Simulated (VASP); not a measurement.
# PbO (P6_3mc) in VASP: G0W0 quasiparticle levels with LDA

Aim: the G0W0 quasiparticle levels of PbO with LDA.

All numbers are computed with VASP 6.6.1; they aren't measurements. Logs are shortened: lines on timing, memory, paths and dates and some standing lists are left out, and cuts for length are marked.

### 1 The cell of the first run

It takes space group P6_3mc (No. 186, hexagonal). Conventional cell: a = 4.197 Å, b = 4.197 Å, c = 5.622 Å, α = 90.00°, β = 90.00°, γ = 120.00°. Pb (site symmetry 3m) has 4 O at 2.33 to 2.47 Å within 3.1 Å. O (site symmetry 3m) has 4 Pb at 2.33 to 2.47 Å within 3.1 Å.

### 2 G0W0 quasiparticle levels, LDA

File POSCAR:

```
PbO
1.0
    4.1968627369      0.0000000000      0.0000000000
   -2.0984313684      3.6345897463      0.0000000000
    0.0000000000      0.0000000000      5.6222893323
Pb O
2 2
Direct
    0.3333333333      0.6666666667     -0.0195315470
    0.6666666667      0.3333333333      0.4804684530
    0.3333333333      0.6666666667      0.3945315470
    0.6666666667      0.3333333333      0.8945315470
```

File INCAR.step1:

```
PREC = Accurate ; ENCUT = 500
EDIFF = 1E-8 ; ISMEAR = 0
SIGMA = 0.01 ; LREAL = False
LASPH = True ; NELM = 100
ALGO = Normal ; LWAVE = True
LCHARG = False
```

File INCAR.step2:

```
PREC = Accurate ; ENCUT = 500
EDIFF = 1E-8 ; ISMEAR = 0
SIGMA = 0.01 ; LREAL = False
LASPH = True ; NELM = 1
ALGO = Exact ; LWAVE = True
LCHARG = False ; NBANDS = 246
LOPTICS = True ; ISTART = 1
```

File INCAR.step3:

```
PREC = Accurate ; ENCUT = 500
EDIFF = 1E-8 ; ISMEAR = 0
SIGMA = 0.01 ; LREAL = False
LASPH = True ; ALGO = EVGW0
LWAVE = False ; LCHARG = False
NELMGW = 1 ; NBANDS = 246
ENCUTGW = 60.0 ; NOMEGA = 48
PRECFOCK = Fast ; ISTART = 1
NBANDSGW = 30
```

File KPOINTS:

```
regular mesh
0
Gamma
  3 3 2
```

Potentials or basis: VASP PAW LDA potentials, release 64 (Pb_d_GW, O_GW).

Run with:

```
> cat potpaw_LDA.64/Pb_d_GW/POTCAR potpaw_LDA.64/O_GW/POTCAR > POTCAR
> cp INCAR.step1 INCAR
> mpirun -np 1 vasp_std > vasp.out
> cp INCAR.step2 INCAR
> mpirun -np 1 vasp_std > vasp.out
> cp INCAR.step3 INCAR
> mpirun -np 1 vasp_std > vasp.out
```

OUTCAR:

```text
PREC = Accurate
   ENCUT = 500
   EDIFF = 1E-8
   ISMEAR = 0
   LREAL = False
   LASPH = True
   NELMGW = 1
   ENCUTGW = 60.0
   PRECFOCK = Fast
   ISTART = 1

 ion  position               nearest neighbor table
   1  0.333  0.667  0.980-   3 2.33   4 2.47   4 2.47   4 2.47
   2  0.667  0.333  0.480-   4 2.33   3 2.47   3 2.47   3 2.47
   3  0.333  0.667  0.395-   1 2.33   2 2.47   2 2.47   2 2.47
   4  0.667  0.333  0.895-   2 2.33   1 2.47   1 2.47   1 2.47

  LATTYP: Found a hexagonal cell.
 ALAT       =     4.1968627369
 C/A-ratio  =     1.3396409854

  Lattice vectors:

 A1 = (   4.1968627369,   0.0000000000,   0.0000000000)
 A2 = (  -2.0984313684,   3.6345897463,   0.0000000000)
 A3 = (   0.0000000000,   0.0000000000,   5.6222893323)

Analysis of symmetry for initial positions (statically):
=====================================================================
 Subroutine PRICEL returns:
 Original cell was already a primitive cell.

 Routine SETGRP: Setting up the symmetry group for a
 hexagonal supercell.

 Subroutine GETGRP returns: Found 12 space group operations
 (whereof  6 operations were pure point group operations)
 out of a pool of 24 trial point group operations.

The static configuration has the point symmetry C_3v.
 The point group associated with its full space group is C_6v.

Analysis of symmetry for dynamics (positions and initial velocities):
=====================================================================
 Subroutine PRICEL returns:
 Original cell was already a primitive cell.

 Routine SETGRP: Setting up the symmetry group for a
 hexagonal supercell.

 Subroutine GETGRP returns: Found 12 space group operations
 (whereof  6 operations were pure point group operations)
 out of a pool of 24 trial point group operations.

The dynamic configuration has the point symmetry C_3v.
 The point group associated with its full space group is C_6v.

 Subroutine INISYM returns: Found 12 space group operations
 (whereof  6 operations are pure point group operations),
 and found     1 'primitive' translations

----------------------------------------------------------------------------------------

                                     Primitive cell

  volume of cell :      85.7617

  direct lattice vectors                    reciprocal lattice vectors
     4.196862737  0.000000000  0.000000000     0.238273220  0.137567108  0.000000000
[... 42 lines left out ...]

 Found      6 irreducible k-points:

 Following reciprocal coordinates:
            Coordinates               Weight
  0.000000  0.000000  0.000000      1.000000
  0.333333  0.000000  0.000000      6.000000
  0.333333  0.333333  0.000000      2.000000
  0.000000  0.000000  0.500000      1.000000
  0.333333  0.000000  0.500000      6.000000
  0.333333  0.333333  0.500000      2.000000
   k-points           NKPTS =      6   k-points in BZ     NKDIM =     18   number of bands    NBANDS=    246
   number of dos      NEDOS =    301   number of ions     NIONS =      4
   total plane-waves  NPLWV =  43008
   dimension x,y,z NGX =    32 NGY =   32 NGZ =   42
   dimension x,y,z NGXF=    64 NGYF=   64 NGZF=   84
   ions per type =               2   2
   NGX,Y,Z   is equivalent  to a cutoff of  12.68, 12.68, 12.42 a.u.
   NGXF,Y,Z  is equivalent  to a cutoff of  25.35, 25.35, 24.84 a.u.
 SYSTEM =  unknown system
   PREC   = accura    normal or accurate (medium, high low for compatibility)
   ISTART =      1    job   : 0-new  1-cont  2-samecut
   ICHARG =      0    charge: 1-file 2-atom 10-const
   ISPIN  =      1    spin polarized calculation?
   LNONCOLLINEAR =      F non collinear calculations
   LSORBIT =      F    spin-orbit coupling
   LASPH  =      T    aspherical Exc in radial PAW
   ENCUT  =  500.0 eV  36.75 Ry    6.06 a.u.   7.65  7.65 10.25*2*pi/ulx,y,z
   NELM   =     60;   NELMIN=  2; NELMDL=  0     # of ELM steps
   EDIFF  = 0.1E-07   stopping-criterion for ELM
   LREAL  =      F    real-space projection
   EDIFFG = 0.1E-06   stopping-criterion for IOM
   NSW    =      0    number of steps for IOM
   IBRION =     -1    ionic relax: 0-MD 1-quasi-New 2-CG
   NFREE  =      0    steps in history (QN), initial steepest desc. (CG)
   ISIF   =      0    stress and relaxation
   ISYM   =      3    0-nonsym 1-usesym 2-fastsym
   POTIM  = 0.5000    time-step for ionic-motion
   TEBEG  =    0.0;   TEEND  =   0.0 temperature during run
   PSTRESS=    0.0 pullay stress
   NELECT =      44.0000    total number of electrons
   NUPDOWN=      -1.0000    fix difference up-down
   EMIN   =  10.00;   EMAX   =-10.00  energy-range for DOS
   EFERMI =   0.00;   METHOD = LEGACY
   ISMEAR =     0;   SIGMA  =   0.01  broadening in eV -4-tet -1-fermi 0-gaus
   EFERMI_NEDOS =   21; number of points for ismear=-14 and -15
   IALGO  =     38    algorithm
   IMIX   =      4    mixing-type and parameters
     AMIX     =   0.40;   BMIX     =  1.00
     AMIX_MAG =   1.60;   BMIX_MAG =  1.00
  volume/ion in A,a.u.               =      21.44       144.69
  Fermi-wavevector in a.u.,A,eV,Ry     =   1.310573  2.476624 23.369394  1.717602
  Thomas-Fermi vector in A             =   2.441094
   LORBIT       =      0    0 simple, 1 ext, 2 COOP (PROOUT), +10 PAW based schemes
   GGA     = CA    functional components
   LHFCALC =     T    Hartree Fock is set to
   PRECFOCK=fast      Normal, Fast or Accurate (Low or Medium for compatibility)
   ENCUT4O =  -1.0   cutoff for four orbital integrals eV
   NKREDX  =     1    reduce k-point grid by
   NKREDY  =     1    reduce k-point grid by
   NKREDZ  =     1    reduce k-point grid by
   AEXX    =    1.0000 exact exchange contribution
   HFSCREEN=    0.0000 screening length (either q_TF or 0.3 A-1)
   HFSCREENC=   0.0000 screening length for correlation (either q_TF or 0.3 A-1)
   ENCUTFOCK=  -1.0 apply spherical cutoff to Coloumb kernel
   IVDW    =     0    specifies the selected vdW correction
   LEPSILON=     F    determine dielectric tensor
   LRPA    =     F    only Hartree local field effects (RPA)
   LRPAFORCE           =     F    calculate RPA forces
   ENCUTGW             =  60.0    cutoff for response function in eV
   ENCUTGWSOFT         =  48.0    soft cutoff for Coulomb kernel in GW response function in eV
   ENCUTLF             =  -1.0    cutoff for local field effects
   NELMGW              =     1    number of iterations in solving QP/BSE equation
   NELMHF              =     1    number of iterations in the inner HF iteration
   NKREDLFX            =     1    NKREDLFY  =   1   NKREDLFZ  =   1
 non-spin polarized calculation
 Gauss-broadening in eV      SIGMA  =   0.01
  energy-cutoff  :      500.00
  volume of cell :       85.76
 maximum number of plane-waves:      2211
 NGX is ok and might be reduce to    30
  NGX = 18; NGY = 18; NGZ = 24
   NGX = 15   NGY = 15   NGZ = 21
 maximum number of plane-waves:        97
 NGX is ok and might be reduce to    10

 QP shifts <psi_nk| G(iteration)W_0 |psi_nk>: iteration 1
 for sc-GW calculations column KS-energies equals QP-energies in previous step
 and V_xc(KS)=  KS-energies - (<T + V_ion + V_H > + <T+V_H+V_ion>^1  + <V_x>^1)

 k-point   1 :       0.0000    0.0000    0.0000
  band No.  KS-energies  QP-energies   sigma(KS)   V_xc(KS)     V^pw_x(r,r')   Z            occupation Imag(sigma)

      1    -136.1723    -165.2159     -29.8248       6.2314     -36.1296       0.8055       2.0000       1.1218
      2    -136.1723    -165.2159     -29.8248       6.2314     -36.1296       0.8055       2.0000       1.1218
      3     -15.7093     -20.3666     -21.4645     -15.5019     -28.5104       0.7811       2.0000       2.0758
      4     -15.4742     -18.0978     -21.3267     -17.9147     -29.3284       0.7689       2.0000       2.4909
      5     -14.1905     -23.2977     -20.9458      -9.8919     -25.2442       0.8239       2.0000       1.0360
      6     -14.1905     -23.2977     -20.9458      -9.8919     -25.2442       0.8239       2.0000       1.0360
[... 192 lines left out ...]
     29      12.0042      12.8126      -7.3918      -8.3211      -3.3267       0.8699       0.0000      -0.8921
     30      12.0042      12.8126      -7.3918      -8.3211      -3.3267       0.8699       0.0000      -0.8921
```

OUTCAR.step2:

```text
PREC = Accurate
   ENCUT = 500
   EDIFF = 1E-8
   ISMEAR = 0
   LREAL = False
[... 767 lines left out ...]
     0.00000     8.51588     8.51588    11.43624     0.00000     0.00000    -0.00000
     2.89321     3.07234     3.07234    -0.92927     0.00000     0.00000    -0.00000
     5.78642     0.93063     0.93063   -12.30337    -0.00000     0.00000     0.00000
     8.67963    -1.41014    -1.41014    -2.63099    -0.00000    -0.00000    -0.00000
    11.57284     0.03189     0.03189     0.27550    -0.00000    -0.00000     0.00000
    14.46606     0.36149     0.36149     0.03300    -0.00000     0.00000     0.00000
[... 92 lines left out ...]
   283.53470     0.98956     0.98956     0.98920    -0.00000     0.00000     0.00000
   286.42791     0.98977     0.98977     0.98943    -0.00000     0.00000     0.00000
```

Run time: 11 min. Hardware: 1 thread of Intel Xeon Platinum 8259CL at 2.50GHz (Skylake/Cascade Lake), shared host; peak memory 0.96 GiB.

Results:

| Quantity | Value |
| --- | --- |
| Band gap on the k mesh, mean-field level | 1.96 eV, indirect (least direct gap 2.00 eV) |
| Quasiparticle gap | 3.13 eV |
| Least direct quasiparticle gap | 3.16 eV |

Caveat: the k points lie up to 0.58 Å⁻¹ apart; screening cutoff and mesh are small and nothing is extrapolated, so the quasiparticle values aren't converged; spin-orbit coupling is left out, which moves the levels of the heavy elements. A k mesh can miss the band edges.

Follow-up:

The output of the VASP run above holds a warning:

```
Automatic setting of frequency mesh for GW failed. Frequency mesh
properly not suitable for determining QP energies. Consider
increasing number of kpoints.
```

The frequency grid, with NOMEGA = 48 and OMEGAMAX left to VASP, is too coarse for a Kohn–Sham gap of 1.96 eV. The warning speaks of k-points, but it appears when OMEGAMAX/NOMEGA is more than about half the Kohn–Sham gap, and a denser frequency grid ends it on the same k mesh.

The run was repeated with these lines in the INCAR, and nothing else changed:

```
NOMEGA = 96
OMEGAMAX = 30
```

The warning no longer appears. A third run, with NOMEGA = 192, tests whether that is enough.

|  | first run | second run | third run |
| --- | --- | --- | --- |
| quasiparticle gap (eV) | 3.13 | 2.32 | 2.30 |
| least direct quasiparticle gap (eV) | 3.16 | 2.32 | 2.30 |

The coarse grid made the gap 0.81 eV wider than the second run's. Refining further moves it by only 0.02 eV, so about 2.30 eV is the value to keep from these settings. The k mesh, the bands and the response cutoff are unchanged, so this says nothing about their convergence.

All runs used VASP 6.6.1, the later ones in a build with local bug fixes that don't change this comparison. The second took 9.9 min on one core of an Intel Xeon Platinum 8375C, on a shared host.
